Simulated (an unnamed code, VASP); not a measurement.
# GaP: VASP beside the unnamed code

Wanted: the spread between two codes on one cell, functional and k mesh. The cell is taken from a series of runs on this material, whose earlier steps may have relaxed, scaled, displaced or heated it; both programs get it as it stands. Other levels of theory on this material are compared in a session of their own.

Calculated with the unnamed code; plane waves, with VASP 6.6.1 beside it; LDA.

### 1. Set-up

The cell holds 2 atoms: 1 Ga and 1 P. Its edges and angles: a = 3.712 Å, b = 3.712 Å, c = 24.600 Å, α = 90.0°, β = 90.0°, γ = 120.0°. Vacuum lies along c.

Structure file:

```cif
data_structure
_symmetry_space_group_name_H-M 'P 1'
_symmetry_Int_Tables_number 1
_cell_length_a 3.7118
_cell_length_b 3.7118
_cell_length_c 24.6000
_cell_angle_alpha 90.000
_cell_angle_beta 90.000
_cell_angle_gamma 120.000
_cell_volume 293.52
loop_
_atom_site_label
_atom_site_type_symbol
_atom_site_fract_x
_atom_site_fract_y
_atom_site_fract_z
_atom_site_occupancy
Ga1 Ga 0.33333 0.66667 0.41636 1
P2 P 0.66667 0.33333 0.39665 1
```

### 2. VASP: zone-centre phonons, LDA

Second derivatives magnify differences that forces hide, and they need a tight electronic threshold.

Lines of VASP's logs that name or quote its potential files are left out.

Input file INCAR:

```
SYSTEM = GaP
PREC = Accurate
ENCUT = 500
EDIFF = 1E-08
NELM = 120
ISMEAR = 0
SIGMA = 0.01
LREAL = .FALSE.
ALGO = Normal
GGA = CA
NBANDS = 15
LORBIT = 11
LWAVE = .FALSE.
LCHARG = .FALSE.
ISIF = 2
LDIPOL = .TRUE.
IDIPOL = 3
DIPOL = 0.5 0.5 0.407
LVHAR = .TRUE.
IBRION = 8
LASPH = .TRUE.
GGA_COMPAT = .FALSE.
EFERMI = MIDGAP
NELMDL = -8
KPAR = 2
```

Input file POSCAR:

```
GaP
1.0
    3.7117878618      0.0000000000      0.0000000000
   -1.8558939309      3.2145025818      0.0000000000
    0.0000000000      0.0000000000     24.6000000000
Ga P
1 1
Direct
    0.3333333333      0.6666666667      0.4163564044
    0.6666666667      0.3333333333      0.3966517257
```

Input file KPOINTS:

```
Automatic mesh
0
Gamma
9 9 1
0 0 0
```

The projector-augmented-wave data sets are Ga_d and P (LDA family, release 64).

Run with:

```sh
$ mpirun -np 2 vasp_std
```

Numbers of over 12 decimals in the logs are rounded to 6 here.

The log of the run:

```text
[banner, memory and clock lines left out]
running    2 mpi-ranks, on    1 nodes
 distrk:  each k-point on    1 cores,    2 groups
 distr:  one band on    1 cores,    1 groups

 POSCAR found type information on POSCAR GaP
 POSCAR found :  2 types and       2 ions
 LDA part: xc-table for (Slater(with rela. corr.)+CA(PZ))
 , standard interpolation
 POSCAR, INCAR and KPOINTS ok, starting setup
 FFT: planning ... GRIDC
 FFT: planning ... GRID_SOFT
 FFT: planning ... GRID
 WAVECAR not read
 entering main loop
       N       E                     dE             d eps       ncg     rms          rms(c)
DAV:   1     0.878726654063E+02    0.87873E+02   -0.73931E+03   416   0.895E+02
DAV:   2    -0.539056861638E+00   -0.88412E+02   -0.84121E+02   452   0.182E+02
DAV:   3    -0.949022789146E+01   -0.89512E+01   -0.89073E+01   460   0.607E+01
DAV:   4    -0.987135350812E+01   -0.38113E+00   -0.38084E+00   530   0.135E+01
DAV:   5    -0.987588842393E+01   -0.45349E-02   -0.45330E-02   475   0.154E+00
DAV:   6    -0.987606528261E+01   -0.17686E-03   -0.17685E-03   544   0.327E-01
DAV:   7    -0.987606808790E+01   -0.28053E-05   -0.28052E-05   496   0.376E-02
DAV:   8    -0.987606818967E+01   -0.10177E-06   -0.10170E-06   572   0.755E-03    0.499E+00
DAV:   9    -0.934455430797E+01    0.53151E+00   -0.10007E+00   543   0.146E+01    0.322E+00
DAV:  10    -0.925411345901E+01    0.90441E-01   -0.40223E-01   507   0.407E+00    0.922E-01
DAV:  11    -0.924616444597E+01    0.79490E-02   -0.47571E-02   451   0.240E+00    0.479E-01
DAV:  12    -0.924383596590E+01    0.23285E-02   -0.71623E-03   503   0.721E-01    0.159E-01
DAV:  13    -0.924375598736E+01    0.79979E-04   -0.84379E-04   548   0.294E-01    0.943E-02
DAV:  14    -0.924329697183E+01    0.45902E-03   -0.13299E-03   452   0.232E-01    0.761E-02
[...]
DAV:  23    -0.924499247048E+01   -0.16587E-04   -0.81448E-07   444   0.298E-03    0.259E-03
DAV:  24    -0.924499858425E+01   -0.61138E-05   -0.21359E-07   444   0.176E-03    0.661E-04
DAV:  25    -0.924500151285E+01   -0.29286E-05   -0.82426E-08   395   0.941E-04    0.551E-04
DAV:  26    -0.924500210409E+01   -0.59123E-06   -0.20386E-08   435   0.742E-04    0.224E-04
DAV:  27    -0.924500233402E+01   -0.22993E-06   -0.44764E-09   366   0.389E-04    0.186E-04
DAV:  28    -0.924500239427E+01   -0.60251E-07   -0.76798E-10   334   0.140E-04    0.116E-04
DAV:  29    -0.924500241956E+01   -0.25298E-07   -0.35887E-10   341   0.895E-05    0.967E-05
DAV:  30    -0.924500242810E+01   -0.85315E-08   -0.28808E-10   341   0.104E-04
   1 F= -.92450024E+01 E0= -.92450024E+01  d E =0.000000E+00
 Linear response reoptimize wavefunctions to high precision
DAV:   1    -0.924500243138E+01   -0.32810E-08    0.14516E-11   369   0.557E-05
DAV:   2    -0.924500243129E+01    0.90040E-10    0.77486E-11   334   0.234E-05
 Linear response DOF=           4
 Linear response progress:
  Degree of freedom:   1/  4
       N       E                     dE             d eps       ncg     rms          rms(c)
RMM:   1    -0.169712702829E+00   -0.16971E+00   -0.68599E-03  1522   0.861E+00
RMM:   2    -0.166987776127E+00    0.27249E-02   -0.41968E-02  2414   0.154E+00    0.822E-02
RMM:   3    -0.166744344970E+00    0.24343E-03   -0.26085E-03  2533   0.363E-01    0.656E-02
RMM:   4    -0.166585646221E+00    0.15870E-03   -0.19408E-04  2577   0.132E-01    0.149E-02
RMM:   5    -0.166574912344E+00    0.10734E-04   -0.80239E-05  2655   0.509E-02    0.447E-03
RMM:   6    -0.166560831942E+00    0.14080E-04   -0.21394E-05  2699   0.225E-02    0.120E-03
RMM:   7    -0.166559075334E+00    0.17566E-05   -0.52857E-06  2661   0.101E-02    0.558E-04
RMM:   8    -0.166556727560E+00    0.23478E-05   -0.30999E-06  2686   0.490E-03    0.813E-05
RMM:   9    -0.166556207459E+00    0.52010E-06   -0.14356E-06  2764   0.249E-03    0.446E-05
RMM:  10    -0.166555872821E+00    0.33464E-06   -0.54563E-07  2741   0.130E-03    0.209E-05
RMM:  11    -0.166555721327E+00    0.15149E-06   -0.26227E-07  2743   0.680E-04    0.851E-06
RMM:  12    -0.166555659484E+00    0.61843E-07   -0.80814E-08  2718   0.370E-04    0.677E-06
RMM:  13    -0.166555613888E+00    0.45596E-07   -0.70935E-08  2680   0.206E-04    0.208E-06
RMM:  14    -0.166555619559E+00   -0.56714E-08   -0.40873E-08  2588   0.118E-04    0.306E-06
 first order change of Fermi-energy  -0.99011E-04
 force on displaced ion       1 direction 1 : -17.016   0.002   0.000
 Linear response progress:
  Degree of freedom:   2/  4
       N       E                     dE             d eps       ncg     rms          rms(c)
RMM:   1    -0.173230558274E+00   -0.17323E+00    0.55732E-01   452   0.107E+01
RMM:   2    -0.175883355562E+00   -0.26528E-02   -0.24667E-02   730   0.130E+00    0.191E-01
RMM:   3    -0.169532337380E+00    0.63510E-02   -0.85504E-03   700   0.560E-01    0.579E-02
RMM:   4    -0.168950805314E+00    0.58153E-03   -0.23319E-03   689   0.276E-01    0.443E-02
RMM:   5    -0.169000209484E+00   -0.49404E-04   -0.87953E-04   766   0.122E-01    0.210E-02
RMM:   6    -0.169130499459E+00   -0.13029E-03   -0.88595E-05   755   0.356E-02    0.126E-02
RMM:   7    -0.169303648095E+00   -0.17315E-03   -0.36283E-05   729   0.202E-02    0.509E-03
RMM:   8    -0.169336665350E+00   -0.33017E-04   -0.16203E-05   744   0.103E-02    0.303E-03
RMM:   9    -0.169421280056E+00   -0.84615E-04   -0.27481E-05   675   0.114E-02    0.179E-03
RMM:  10    -0.169417981592E+00    0.32985E-05   -0.73409E-06   745   0.515E-03    0.716E-04
RMM:  11    -0.169413282350E+00    0.46992E-05   -0.29509E-06   693   0.334E-03    0.780E-04
RMM:  12    -0.169404233705E+00    0.90486E-05   -0.99355E-07   735   0.193E-03    0.282E-04
RMM:  13    -0.169401472613E+00    0.27611E-05   -0.82148E-08   708   0.790E-04    0.206E-04
RMM:  14    -0.169397987979E+00    0.34846E-05   -0.42156E-08   697   0.542E-04    0.748E-05
RMM:  15    -0.169397602170E+00    0.38581E-06   -0.63186E-09   703   0.243E-04    0.506E-05
RMM:  16    -0.169397552026E+00    0.50143E-07   -0.34939E-09   683   0.193E-04    0.140E-05
RMM:  17    -0.169397818425E+00   -0.26640E-06   -0.81046E-10   699   0.986E-05    0.173E-05
RMM:  18    -0.169398337133E+00   -0.51871E-06   -0.22321E-10   747   0.621E-05    0.133E-05
RMM:  19    -0.169398724769E+00   -0.38764E-06   -0.68350E-11   702   0.376E-05    0.599E-06
RMM:  20    -0.169399040890E+00   -0.31612E-06    0.19349E-11   708   0.306E-05    0.326E-06
RMM:  21    -0.169399117837E+00   -0.76947E-07    0.25762E-11   730   0.183E-05    0.144E-06
RMM:  22    -0.169399149846E+00   -0.32009E-07   -0.66503E-11   726   0.146E-05    0.763E-07
RMM:  23    -0.169399155367E+00   -0.55203E-08   -0.15226E-10   672   0.124E-05    0.252E-07
 first order change of Fermi-energy   0.13302E+00
 force on displaced ion       1 direction 3 :  -0.000  -0.000   2.917
 Linear response progress:
  Degree of freedom:   3/  4
       N       E                     dE             d eps       ncg     rms          rms(c)
RMM:   1    -0.527275485659E-01   -0.52728E-01   -0.66859E-05  3043   0.213E+00
RMM:   2    -0.479002490463E-01    0.48273E-02   -0.99267E-03  2259   0.762E-01    0.144E-01
RMM:   3    -0.482358676491E-01   -0.33562E-03   -0.93981E-04  2417   0.265E-01    0.727E-02
RMM:   4    -0.485800344161E-01   -0.34417E-03   -0.19697E-04  2360   0.976E-02    0.123E-02
RMM:   5    -0.485676567973E-01    0.12378E-04   -0.13374E-05  2636   0.299E-02    0.770E-03
RMM:   6    -0.485442453659E-01    0.23411E-04   -0.28841E-06  2558   0.115E-02    0.237E-03
RMM:   7    -0.485676554599E-01   -0.23410E-04   -0.72697E-07  2601   0.574E-03    0.101E-03
RMM:   8    -0.485667864227E-01    0.86904E-06   -0.11997E-08  2695   0.191E-03    0.195E-04
RMM:   9    -0.485666681618E-01    0.11826E-06   -0.26646E-08  2672   0.704E-04    0.160E-04
RMM:  10    -0.485661486181E-01    0.51954E-06   -0.94657E-09  2550   0.339E-04    0.437E-05
RMM:  11    -0.485664741933E-01   -0.32558E-06   -0.20578E-09  2618   0.157E-04    0.379E-06
RMM:  12    -0.485665063568E-01   -0.32163E-07    0.19692E-09  2660   0.678E-05    0.523E-06
RMM:  13    -0.485665104550E-01   -0.40983E-08    0.18109E-09  2678   0.324E-05    0.170E-06
 first order change of Fermi-energy   0.10303E-03
 force on displaced ion       2 direction 1 : -16.995   0.002   0.000
 Linear response progress:
  Degree of freedom:   4/  4
       N       E                     dE             d eps       ncg     rms          rms(c)
RMM:   1    -0.641121569679E-01   -0.64112E-01    0.37606E-03   741   0.139E+00
RMM:   2    -0.637357704384E-01    0.37639E-03   -0.43345E-03   714   0.430E-01    0.872E-02
RMM:   3    -0.631631848529E-01    0.57259E-03   -0.12768E-03   729   0.188E-01    0.475E-02
RMM:   4    -0.632267480953E-01   -0.63563E-04   -0.10895E-04   740   0.703E-02    0.299E-02
RMM:   5    -0.634360353911E-01   -0.20929E-03   -0.27647E-05   763   0.304E-02    0.530E-03
RMM:   6    -0.634602573031E-01   -0.24222E-04   -0.14630E-06   757   0.822E-03    0.385E-03
RMM:   7    -0.635896381126E-01   -0.12938E-03   -0.66729E-06   742   0.841E-03    0.183E-03
RMM:   8    -0.635989458381E-01   -0.93077E-05   -0.74862E-07   775   0.258E-03    0.152E-03
RMM:   9    -0.636226140103E-01   -0.23668E-04   -0.25849E-06   738   0.329E-03    0.554E-04
RMM:  10    -0.636285737722E-01   -0.59598E-05   -0.43753E-07   774   0.131E-03    0.667E-04
RMM:  11    -0.636250676830E-01    0.35061E-05   -0.45921E-07   767   0.156E-03    0.662E-04
RMM:  12    -0.636241811459E-01    0.88654E-06   -0.11108E-07   731   0.671E-04    0.271E-04
RMM:  13    -0.636196186395E-01    0.45625E-05   -0.79611E-08   732   0.556E-04    0.725E-05
RMM:  14    -0.636187727328E-01    0.84591E-06   -0.11643E-08   734   0.254E-04    0.526E-05
RMM:  15    -0.636174820335E-01    0.12907E-05   -0.10430E-08   747   0.186E-04    0.213E-05
RMM:  16    -0.636174617818E-01    0.20252E-07   -0.98991E-10   710   0.669E-05    0.121E-05
RMM:  17    -0.636174647778E-01   -0.29960E-08    0.82298E-11   747   0.471E-05    0.939E-06
 first order change of Fermi-energy   0.78638E+00
 force on displaced ion       2 direction 3 :   0.000  -0.000  -4.290
 Linear response finished
```

From OUTCAR (step 2):

```text
ion  position               nearest neighbor table
   1  0.333  0.667  0.416-   2 2.20   2 2.20   2 2.20
   2  0.667  0.333  0.397-   1 2.20   1 2.20   1 2.20

  LATTYP: Found a hexagonal cell.
 ALAT       =     3.7117878618
 C/A-ratio  =     6.6275339313

 Subroutine GETGRP returns: Found  6 space group operations
 (whereof  6 operations were pure point group operations)

The static configuration has the point symmetry C_3v.

 Found     12 irreducible k-points:

   k-points           NKPTS =     12   k-points in BZ     NKDIM =     12   number of bands    NBANDS=     15

   dimension x,y,z NGX =    28 NGY =   28 NGZ =  180
   dimension x,y,z NGXF=    56 NGYF=   56 NGZF=  360

   ENCUT  =  500.0 eV  36.75 Ry    6.06 a.u.   6.77  6.77 44.85*2*pi/ulx,y,z

   NELECT =      18.0000    total number of electrons

 k-points in reciprocal lattice and weights: Automatic mesh
   0.00000000  0.00000000  0.00000000       0.012
   0.11111111  0.00000000  0.00000000       0.074
   0.22222222  0.00000000  0.00000000       0.074
   0.33333333 -0.00000000  0.00000000       0.074
   0.44444444  0.00000000  0.00000000       0.074
   0.11111111  0.11111111  0.00000000       0.074
   0.22222222  0.11111111  0.00000000       0.148
   0.33333333  0.11111111  0.00000000       0.148
   0.44444444  0.11111111  0.00000000       0.074
   0.22222222  0.22222222  0.00000000       0.074
   0.33333333  0.22222222  0.00000000       0.148
   0.33333333  0.33333333  0.00000000       0.025

 dipolmoment           0.000000      0.000000     -0.060756 electrons x Angstroem

 average (electrostatic) potential at core
       1 -74.9921       2 -92.6938

  Total        2.2534424      2.2534424     -0.0054006      0.0000000      0.0000000      0.0000000
  in kB       12.3005633     12.3005633     -0.0294794      0.0000000      0.0000000      0.0000000
  external PRESSURE =       8.1905491 kB  Pullay stress =       0.0000000 kB

  energy-cutoff  :      500.00
  volume of cell :      293.52
      direct lattice vectors                 reciprocal lattice vectors
     3.711787862  0.000000000  0.000000000     0.269411948  0.155545061  0.000000000
    -1.855893931  3.214502582  0.000000000     0.000000000  0.311090122  0.000000000
     0.000000000  0.000000000 24.600000000     0.000000000  0.000000000  0.040650407

 POSITION                                       TOTAL-FORCE (eV/Angst)
 -----------------------------------------------------------------------------------
     -0.00000      2.14300     10.24237         0.000000      0.000000      0.002930
      1.85589      1.07150      9.75763        -0.000000     -0.000000     -0.002930
 -----------------------------------------------------------------------------------
    total drift:                               -0.000000      0.000000      0.000341

 Eigenvectors and eigenvalues of the dynamical matrix
 ----------------------------------------------------

   1 f  =   13.919168 THz    87.456712 2PiTHz  464.293469 cm-1    57.565028 meV
             X         Y         Z           dx          dy          dz
     -0.000000  2.143002 10.242368    -0.000000    0.554859    0.000000
      1.855894  1.071501  9.757632     0.000000   -0.831944    0.000000

   2 f  =   13.919168 THz    87.456712 2PiTHz  464.293469 cm-1    57.565028 meV
             X         Y         Z           dx          dy          dz
     -0.000000  2.143002 10.242368    -0.554859    0.000000    0.000000
      1.855894  1.071501  9.757632     0.831944    0.000000    0.000000

   3 f  =    5.843423 THz    36.715308 2PiTHz  194.915603 cm-1    24.166444 meV
             X         Y         Z           dx          dy          dz
     -0.000000  2.143002 10.242368     0.000000    0.000000   -0.081124
      1.855894  1.071501  9.757632     0.000000    0.000000    0.996704

   4 f/i=    0.004114 THz     0.025851 2PiTHz    0.137240 cm-1     0.017016 meV
             X         Y         Z           dx          dy          dz
     -0.000000  2.143002 10.242368     0.831944    0.000000    0.000000
      1.855894  1.071501  9.757632     0.554859    0.000000    0.000000

   5 f/i=    0.004114 THz     0.025851 2PiTHz    0.137240 cm-1     0.017016 meV
             X         Y         Z           dx          dy          dz
     -0.000000  2.143002 10.242368     0.000000    0.831944    0.000000
      1.855894  1.071501  9.757632     0.000000    0.554859    0.000000

   6 f/i=    3.243186 THz    20.377540 2PiTHz  108.181046 cm-1    13.412734 meV
             X         Y         Z           dx          dy          dz
     -0.000000  2.143002 10.242368     0.000000    0.000000    0.996704
      1.855894  1.071501  9.757632     0.000000    0.000000    0.081124

 ELASTIC MODULI CONTR FROM IONIC RELAXATION (kBar)
 Direction    XX          YY          ZZ          XY          YZ          ZX
 --------------------------------------------------------------------------------
 XX        -101.7395     17.2005    -76.1060      0.0000    -32.0128      0.0000
 YY          17.2005   -101.7395    -76.1060     -0.0000     32.0128     -0.0000
 ZZ         -76.1060    -76.1060   -137.0283      0.0000      0.0000      0.0000
 XY           0.0000     -0.0000      0.0000    -59.4700      0.0000    -36.8345
 YZ         -32.0128     32.0128      0.0000      0.0000    -17.2325      0.0000
 ZX           0.0000     -0.0000      0.0000    -36.8345      0.0000    -22.8145
 --------------------------------------------------------------------------------

 vacuum level on the upper side and lower side of the slab         0.843         1.765
```

Energies printed during the response cycles are not total energies of the cell.

### Rerun: the dipole correction in a response run

The input of VASP's phonon run in step 2 combines linear response (IBRION = 8) with the dipole correction (LDIPOL). VASP doesn't warn of that, but in this version the combination can spoil the modes that move atoms along the normal. The modes show it: a free slab can be moved in any direction at no cost, so three of them must be zero, yet only two lie within 10 cm⁻¹ of zero.

The rerun leaves the dipole correction out. Changes to INCAR:

```diff
-LDIPOL = .TRUE.
-IDIPOL = 3
-DIPOL = 0.5 0.5 0.407
-LVHAR = .TRUE.
```

The runs side by side:

| run | LDIPOL |
| --- | --- |
| first run | on |
| rerun | off |
| finite displacements | on |

The modes in cm⁻¹, with imaginary ones negative and each column sorted, so that a row need not be the same vibration throughout:

| no. | first run | rerun | finite displacements |
| --- | --- | --- | --- |
| 1 | -108.2 | -0.3 | -0.2 |
| 2 | -0.1 | -0.1 | -0.1 |
| 3 | -0.1 | -0.1 | -0.1 |
| 4 | 194.9 | 170.2 | 170.2 |
| 5 | 464.3 | 464.3 | 464.3 |
| 6 | 464.3 | 464.3 | 464.3 |

Finite displacements (IBRION = 6) are an independent check, and do work with the dipole correction. Row by row, the rerun and that check differ by at most 0.1 cm⁻¹. The first run was on 2 MPI ranks of Intel Xeon at 2.60GHz (Ice Lake), shared host. The new runs used another build of VASP 6.6.1, on 2 MPI ranks of AMD EPYC (Zen 3) in a virtual machine, shared host.

Row by row, the first run and the rerun differ most at no. 1 (-108.2 against -0.3 cm⁻¹) and no. 4 (194.9 against 170.2 cm⁻¹). The new values replace the first ones. The other numbers above are still those of the first settings.

(Continued in part 2 of 2.)

[Lines on the potential files, build, host, timing and source positions are cut from VASP's logs without a mark.]

[Logs are printed without paths, hosts, clocks, repeated set-up lines and the standing remarks that a program may print on its own settings, such as how far it seeks lower states.]

[Hosts, paths, dates, database ids (printed as entryN), source tags and the programs' standing remarks are cut or masked in the printed files.]

[VASP runs that did not converge can be left out without a line of their own.]
